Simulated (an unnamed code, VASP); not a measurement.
# Ta2O5 in two plane-wave programs, part 2 of 2

Wanted: the spread between two codes on one cell, functional and k mesh. The cell is taken from a series of runs on this material, whose earlier steps may have relaxed, scaled, displaced or heated it; both programs get it as it stands.

VASP 6.6.1 and the unnamed code.

So far: Set-up; VASP: G0W0 gap, PBE0.

**3. The unnamed code: G0W0 gap, PBE0**

Level of this step: the unnamed code beside VASP: G0W0 on Kohn-Sham DFT, plane waves, PBE0 (unnamed code).

The unnamed code runs on its PAW soft_1 files.

The same cell, functional and mesh now go to the unnamed code, which takes its cutoff from its data sets.

File input.yaml:

```yaml
crystal:
  lattice:
    - [3.8414080139, 0.0, 0.0]
    - [0.0, 3.86271575, 0.0]
    - [-1.8189421445, 0.0, 6.5289594201]
  atoms:
    - { symbol: Ta, position: [0.64953073, 0.0, 0.79131453] }
    - { symbol: Ta, position: [0.35046927, 0.0, 0.20868547] }
    - { symbol: O, position: [0.6621243, 0.5, 0.79832929] }
    - { symbol: O, position: [0.3378757, 0.5, 0.20167071] }
    - { symbol: O, position: [0.18976057, 0.0, 0.87062125] }
    - { symbol: O, position: [0.81023943, 0.0, 0.12937875] }
    - { symbol: O, position: [0.5, 0.0, 0.5] }
kpoints:
  mp_grid: { grid: [4, 4, 2] }
hamiltonian:
  xc: pbe0
  pseudopotentials: { kind: paw, paw: { folder: soft_1 } }
scf:
  occupations: { method: fixed }
gw:
  n_empty_bands: 219
  ecut_chi: 100
  qp_bands: [v2, c2]
  qp_kpoints: band_edges
  screening: { model: contour_deformation }
```

Launch:

```
$ dft run input.yaml --threads 2 --pin off --max-ram 92160MiB --backend cuda --events-out ev --progress --plain --runs-dir out --devices 1 --max-vram 13GiB
```

Numbers of over 12 decimals in the logs are rounded to 6 here.

Log:

```text
GPUs: using 1 of 1 available (devices: 1).
Engine: dft, x86_64-unknown-linux-gnu
Pseudopotentials: kind: paw
Pseudopotential: Ta, paw, valence charge 13, recommended cutoff 420 eV (normal), soft_1/Ta.paw
Pseudopotential: O, paw, valence charge 6, recommended cutoff 420 eV (normal), soft_1/O.paw
Functional definition: PBE0
  parameter a = 0.25
  parameter kappa = 0.804
  parameter beta = 0.066725
  exchange = (1 - a)*pbe_x(kappa = kappa, mu = beta*pi^2/3) + a*exact_x
  correlation = pbe_c(beta = beta)
davidson cushion auto → on  (no smearing: the cushion is to keep the highest requested band from converging to the state above it; pin scf.eigensolver.cushion to override)
device memory: the entry about to start is reckoned to put 1.0 GiB on a device that reports 42.4 GiB free (of which the cap on the GPU budget leaves the run 13.0 GiB)
GPU FFT provider: cuFFT
GPU libraries: cuBLAS 13.8.2, cuFFT 12.4.0, cuSOLVER 12.3.4
Crystal: 7 atoms, lattice volume = 96.878 Å³
Basis set: ecut = 420 eV, 1913 PW (Γ)
Bands: 35, of which v1, the nominal top of the filled ones, is band 28 counted from 1 (27 counted from 0)
Symmetry: 4 space group operations
Space group: P2/m (ITA 10), of the structure as read, at distance tolerance 4.6e-5 Å
k-points: 18 of 32
Non-local potential: Ta, projectors of the file, l = 0: 3, l = 1: 2, l = 2: 2, l = 3: 1
Non-local potential: O, projectors of the file, l = 0: 2, l = 1: 2, l = 2: 1
PAW form: soft (Blöchl's): semilocal exchange-correlation on the pseudo side does not see the compensation charge
PAW frozen core: Ta, regenerated for the run's functional, and the local potential with it (the file was generated under x = pbe(κ = 0.804, μ = 0.219515), c = pbe(β = 0.066725))
PAW frozen core: O, regenerated for the run's functional, and the local potential with it (the file was generated under x = pbe(κ = 0.804, μ = 0.219515), c = pbe(β = 0.066725))
PAW one-centre angular grid: Ta, 590 points (default); XC on 64 Gauss nodes
PAW one-centre angular grid: O, 110 points (default); XC on 64 Gauss nodes
Initial density: superposition of atomic densities (chi_scale 0.1, normalization cell, long waves kept (reshape's long-wave potential 0.02 eV rms))
Initial wavefunctions: pseudopotential atomic-orbital guess
GPU buffer pool allocated for 34992 grid points (all kernels)
GPU transforms: local potential and band sums: pruned to the plane-wave sphere, on 25×25×45
Functional: x = pbe(κ = 0.804, μ = 0.219515), c = pbe(β = 0.066725), warm-up for x = 0.75 pbe(κ = 0.804, μ = 0.219515) + 0.25 exact, c = pbe(β = 0.066725)
SCF iter   1: F=—  HF=-22712.136820 eV  |F-HF|=—  |Δ(HF+E_count)|=         —  Δρ=7.63e-2  dr2=5.37e0  ethr=1.00e-1  ⟨swp⟩=4.0  Hψ=1975  notcnv=0
preconditioner: auto → none  [insulator: Δε(μ)=3.075 eV  Ē_g=12.016 eV  n_scr=26 (ndim 8)  ℏωp=23.9 eV  f_vac=0.085]
SCF iter   2: F=—  HF=-22711.702314 eV  |F-HF|=—  |Δ(HF+E_count)|=   4.35e-1  Δρ=6.39e-2  dr2=2.65e0  ethr=9.59e-3  ⟨swp⟩=3.7  Hψ=1800  notcnv=0
SCF iter   3: F=—  HF=-22711.178483 eV  |F-HF|=—  |Δ(HF+E_count)|=   5.24e-1  Δρ=2.02e-2  dr2=2.96e-1  ethr=4.73e-3  ⟨swp⟩=3.2  Hψ=1561  notcnv=0
SCF iter   4: F=—  HF=-22711.201760 eV  |F-HF|=—  |Δ(HF+E_count)|=   2.33e-2  Δρ=1.00e-2  dr2=7.90e-2  ethr=5.29e-4  ⟨swp⟩=3.0  Hψ=1523  notcnv=0
iter 5 solved again at ethr=5.45e-6 eV; its pass at ethr=1.41e-4 eV (dr2=3.05e-3 eV) is discarded
SCF iter   5: F=—  HF=-22711.193240 eV  |F-HF|=—  |Δ(HF+E_count)|=   8.52e-3  Δρ=2.60e-3  dr2=3.25e-3  ethr=5.45e-6  ⟨swp⟩=3.4  Hψ=3057  notcnv=0
SCF iter   6: F=-22711.194172 eV  HF=-22711.194115 eV  |F-HF|=5.67e-5  |Δ(HF+E_count)|=   8.75e-4  Δρ=6.67e-4  dr2=1.71e-4  ethr=5.45e-6  ⟨swp⟩=3.0  Hψ=1532  notcnv=0
SCF 1 stopped early in 6 iterations: F = -22711.194172 eV  dr2 = 1.71e-4
  greatest PAW one-centre occupation: 0.999 electrons in one spin orbital (limit 2), on the Ta atom at site 1 (counted from 0), in its partial waves of l = 0
device memory: the entry about to start is reckoned to put 1.4 GiB on a device that reports 42.7 GiB free (of which the cap on the GPU budget leaves the run 13.0 GiB)
GPU FFT provider: cuFFT
GPU libraries: cuBLAS 13.8.2, cuFFT 12.4.0, cuSOLVER 12.3.4
Initial density: handed on by an earlier stage of this run
Initial wavefunctions: those handed on with the density
GPU buffer pool allocated for 34992 grid points (all kernels)
GPU transforms: local potential and band sums: pruned to the plane-wave sphere, on 25×25×45
Functional: x = 0.75 pbe(κ = 0.804, μ = 0.219515) + 0.25 exact, c = pbe(β = 0.066725)
[...]
Exchange-term sweep: 7 of 18 (spin, k) points
Exchange-term sweep: 8 of 18 (spin, k) points
Exchange-term sweep: 9 of 18 (spin, k) points
Exchange-term sweep: 10 of 18 (spin, k) points
Exchange-term sweep: 11 of 18 (spin, k) points
Exchange-term sweep: 12 of 18 (spin, k) points
Exchange-term sweep: 13 of 18 (spin, k) points
Exchange-term sweep: 14 of 18 (spin, k) points
Exchange-term sweep: 15 of 18 (spin, k) points
Exchange-term sweep: 16 of 18 (spin, k) points
Exchange-term sweep: 17 of 18 (spin, k) points
Exchange-term sweep: 18 of 18 (spin, k) points
G₀W₀ screening: q 1/18
[... further progress lines ...]
device memory: the entry about to start is reckoned to put 0.4 GiB on a device that reports 46.3 GiB free (of which the cap on the GPU budget leaves the run 13.0 GiB)
NSCF: frozen V_eff on 1 k-points
device memory: the entry about to start is reckoned to put 0.4 GiB on a device that reports 44.5 GiB free (of which the cap on the GPU budget leaves the run 13.0 GiB)
NSCF: frozen V_eff on 1 k-points
hybrid SCF converged: 2 outer / 12 inner (+6 warm-up), last move |dexx| = 1.78e-6 eV, tail = 2.21e-7 eV
Stability not checked: this state was not tested for a lower state beside it, because the functional holds exact exchange (a hybrid, or Hartree-Fock), whose exchange loop this test does not read (fock_operator; see scf.lower_state_search)
Free energy (F): -22706.969360 eV
Frozen-core exchange: fock
Harris-Foulkes:  -22706.969360 eV  (|F-HF|=3.25e-8)
Internal energy: -22706.969360 eV  (E = F + TS)
E sigma→0 (E₀):  -22706.969360 eV
Fermi energy:    5.556434 eV
--- Per-component energies (eV) ---
  E_band       = -689.102007
  E_kinetic    = 1615.235198
  E_local      = -4393.898217  (includes V_loc(G=0)·N_el)
  E_nonlocal   = 243.374235
  E_hartree    = 1662.009931
  E_xc         = -765.814927
  E_vxc        = -707.040009  (∫ρ·V_xc dr)
  E_exx        = -192.467282  (= α·E_x^exact, valence–valence)
  E_paw        = -17456.518090  (= ΣΔE_a)
  E_vpaw       = -385.859116  (= ΣTr[D̂ρ^β])
  E_aug_tail   = 0.004079  (compensation charges beyond the density's cutoff)
  E_ewald      = -3412.031471
  E_core_change = -6.862817  (= ΣΔE_core)
  E_smearing   = -0.000000  (= −TS)
  E_closure    = 0.000000  (closes the sum)
  Σ components = -22706.969360   (vs F -22706.969360, Δ=0.00e0)
--- Band table (eV; the first three rows and the last of 18) ---
  k-point 0: bands = [... 24 lower, 4.5162, 4.7517, 4.8596, 4.9950, 10.0177, 10.4496, 10.6107]
  k-point 1: bands = [... 24 lower, 4.5278, 4.6907, 4.6993, 4.8046, 9.9737, 10.4991, 10.5171]
  k-point 2: bands = [... 24 lower, 3.5388, 4.0539, 4.1109, 4.8783, 11.7248, 12.1556, 12.2338]
  k-point 17: bands = [... 24 lower, 3.4735, 4.8228, 5.4227, 5.5564, 11.0633, 13.0915, 13.6244]
  guard bands above this table: 4 of the run's 35 bands. The solve was not asked for them (output.publish_guard_bands: true or output.eigenvalues: true publishes all)
--- G₀W₀: contour deformation, 6 samples at zero and on the imaginary axis and 1 off it, 32 q-points, 219 empty bands' worth ---
  eigenvalues of the whole cell's RPA ε∞ on this k-mesh (on a slab, of 1 + 4πα/V) = 3.4306, 3.4713, 4.5468; static W/v taken at q = 0 is 0.264684
  gw.qp_kpoints: band_edges: 13 of 18 stored k-points solved, in 1 pass; an edge of the gap read off the rows below is read off those points alone
    valence top: of the k-points left out ik 9 came nearest to being solved in a further pass, in band 28 (counted from 1, as in the quasiparticle table): it holds the edge there only if its correction is more favourable than any solved in that band by at least 0.554 eV; those differ by 0.149 eV
    conduction bottom: of the k-points left out ik 15 came nearest to being solved in a further pass, in band 29 (counted from 1, as in the quasiparticle table): it holds the edge there only if its correction is more favourable than any solved in that band by at least 1.043 eV; those differ by 0.133 eV
    ik  band        ε_KS         Σx   Σc(E_QP)       V_xc       Z   E_QP_lin       E_QP  E_QP is
     0    27      4.8596   -27.8297     4.2333   -24.1335  0.7965     5.3943     5.3968  root
     0    28      4.9950   -25.6868     4.0611   -22.1213  0.7846     5.4882     5.4906  root
     0    29     10.0177   -12.7175    -4.1071   -17.2015  0.8379    10.3956    10.3946  root
     0    30     10.4496   -12.9759    -4.2483   -17.6205  0.8345    10.8471    10.8460  root
     1    27      4.6993   -25.2583     4.1051   -21.6014  0.7816     5.1454     5.1474  root
     1    28      4.8046   -25.2461     4.0584   -21.6439  0.7822     5.2588     5.2609  root
     1    29      9.9737   -12.6657    -4.0913   -17.1298  0.8384    10.3475    10.3466  root
     1    30     10.4991   -13.0362    -4.2692   -17.7064  0.8339    10.9012    10.9000  root
     3    27      4.3110   -25.3756     4.2750   -21.5544  0.7813     4.7627     4.7648  root
     3    28      5.0687   -25.8826     4.2307   -22.1572  0.7825     5.5715     5.5740  root
     3    29     11.7910   -14.1341    -4.0317   -18.6717  0.8201    12.2991    12.2969  root
     3    30     11.9353   -13.2951    -4.4902   -18.2168  0.8209    12.3684    12.3667  root
     4    27      3.7275   -25.4442     4.4560   -21.4318  0.7788     4.1689     4.1711  root
     4    28      5.2288   -26.1102     4.2901   -22.3597  0.7839     5.7656     5.7683  root
     4    29     12.2883   -13.6288    -4.3949   -18.4826  0.8176    12.7492    12.7472  root
     4    30     13.5270   -15.1876    -4.4025   -20.1898  0.7979    14.1311    14.1268  root
     5    27      4.1188   -25.1561     4.3067   -21.2860  0.7810     4.5534     4.5554  root
     5    28      5.2215   -26.1216     4.2339   -22.4234  0.7833     5.7545     5.7573  root
     5    29     12.1366   -13.1254    -4.6775   -18.2216  0.8187    12.5570    12.5553  root
     5    30     13.4755   -14.9708    -4.3727   -19.9308  0.7997    14.0669    14.0628  root
     6    27      4.6622   -25.0291     4.1279   -21.3311  0.7806     5.0902     5.0922  root
     6    28      4.8638   -25.4291     4.1162   -21.7784  0.7822     5.3272     5.3294  root
     6    29     10.4082   -12.9963    -4.1895   -17.5914  0.8351    10.8151    10.8139  root
     6    30     10.9895   -13.1362    -4.3417   -17.9203  0.8306    11.4335    11.4319  root
[...]
16    27      5.4284   -26.3573     4.3231   -22.6256  0.7849     6.0164     6.0197  root
    16    28      5.5293   -26.4700     4.3125   -22.7598  0.7850     6.1282     6.1315  root
    16    29     11.1221   -13.1766    -4.3823   -18.0084  0.8276    11.5733    11.5716  root
    16    30     13.0294   -14.6836    -4.6471   -19.9126  0.8052    13.6150    13.6113  root
    17    27      5.4227   -26.3259     4.3145   -22.6003  0.7850     6.0084     6.0116  root
    17    28      5.5564   -26.5054     4.3215   -22.7895  0.7849     6.1586     6.1620  root
    17    29     11.0633   -13.0925    -4.3877   -17.9245  0.8279    11.5092    11.5076  root
    17    30     13.0915   -14.7540    -4.6563   -19.9954  0.8045    13.6804    13.6766  root
```

Run time: 80 s. Hardware: 1 × NVIDIA H100 80GB HBM3 (shared by up to 6 runs) with 2 threads of AMD EPYC 7R13 (Zen 3), shared host; peak memory 1.6 GiB.

**4. Side by side**

Known differences besides the potentials themselves: exact exchange at q = 0 is treated differently, which shows on coarse meshes; VASP keeps PBE cores, the unnamed code makes them for the functional; fixed occupations in the unnamed code, narrow Gaussian smearing in VASP; the cutoff is 420 eV in the unnamed code and 440 eV in VASP; the unnamed code integrates over frequency by contour deformation, VASP on a grid of NOMEGA points; the unnamed code's G0W0 levels solve the quasiparticle equation, VASP's are linearised. Total energies have different zeros and are not compared.

Compared:

| quantity | unnamed code | VASP | difference |
| --- | --- | --- | --- |
| G0W0 gap on the mesh (eV) | 4.18 | 4.24 | -0.05 |
| Kohn-Sham gap under it (eV) | 4.42 | 4.39 | +0.02 |

**5. Summary of results**

```json
{
 "difference in G0W0 gap on the mesh (G0W0 gap, PBE0)": "-0.051 eV"
}
```

In words: The difference in G0W0 gap on the mesh is -0.051 eV (G0W0 gap, PBE0). Such differences can come from data sets, numerical settings and the points named under the comparisons, not from the functional's error against experiment.

**Correction: the frequency grid was too coarse**

The input and log of the run discussed here aren't shown above.

VASP gave no warning about it, but the frequency grid of VASP's G0W0 run is coarse. The input set NOMEGA = 64 and nothing else about the grid, which reaches 186 eV with a spacing of 1.61 eV near 10 eV. Unless CSHIFT is set, fewer frequencies also mean a wider broadening of the response, and a wide broadening shifts the quasiparticle levels.

The cure is more frequencies, with the end of the grid's dense part (OMEGAMAX) set by hand. CSHIFT is fixed as well, or the broadening would change with every grid. After a fresh ground state and empty bands, the GW step runs with these changes:

```diff
-NOMEGA = 64
+NOMEGA = 384
+MAXMEM = 1400
+OMEGAMAX = 30
+CSHIFT = 0.2
```

MAXMEM only caps each rank's memory. The series that tests it:

| run | NOMEGA | OMEGAMAX (eV) | CSHIFT (eV) | spacing near 10 eV (eV) | gap (eV) |
| --- | --- | --- | --- | --- | --- |
| first run | 64 | default | default | 1.61 | 4.236 |
| the same again | 64 | default | default | 1.61 | 4.236 |
| test | 192 | 30 | 0.4 | 0.30 | 4.177 |
| test | 192 | 30 | 0.2 | 0.30 | 4.163 |
| rerun | 384 | 30 | 0.2 | 0.15 | 4.164 |

Doubling the grid from 192 to 384 points moves the gap by under 1 meV. Halving the broadening from 0.4 to 0.2 eV moves it by 14 meV. The rerun is thus converged in the frequency integration to about 0.02 eV. The first run was on 8 MPI ranks of AMD EPYC 9R45 (Zen 5), shared host. The new runs used another build of VASP 6.6.1, on 8 MPI ranks of AMD EPYC (Zen 5) in a virtual machine, shared host.

The quasiparticle gap on this mesh is 4.16 eV, not 4.24 eV: the first grid put it 0.07 eV (2 %) too high. The GW correction to the starting gap is -0.23 eV in place of -0.16 eV. Anything else that rests on VASP's first quasiparticle levels still carries the first grid's error. Convergence in the bands, the response cutoff and the k mesh is a separate matter, which this test doesn't settle.

Beside the unnamed code, whose run is unchanged:

| quantity (eV) | unnamed code | VASP, first | VASP, rerun | difference, first | difference, rerun |
| --- | --- | --- | --- | --- | --- |
| G0W0 gap | 4.18 | 4.24 | 4.16 | -0.05 | +0.02 |

The two programs' G0W0 gaps were 0.05 eV apart, and now are 0.02 eV apart. Most of the first difference came from VASP's frequency grid.

[Lines on the potential files, build, host, timing and source positions are cut from VASP's logs without a mark.]

[Logs are printed without paths, hosts, clocks, repeated set-up lines and the standing remarks that a program may print on its own settings, such as how far it seeks lower states.]

[Hosts, paths, dates, database ids (printed as entryN), source tags and the programs' standing remarks are cut or masked in the printed files.]

[VASP runs that did not converge can be left out without a line of their own.]
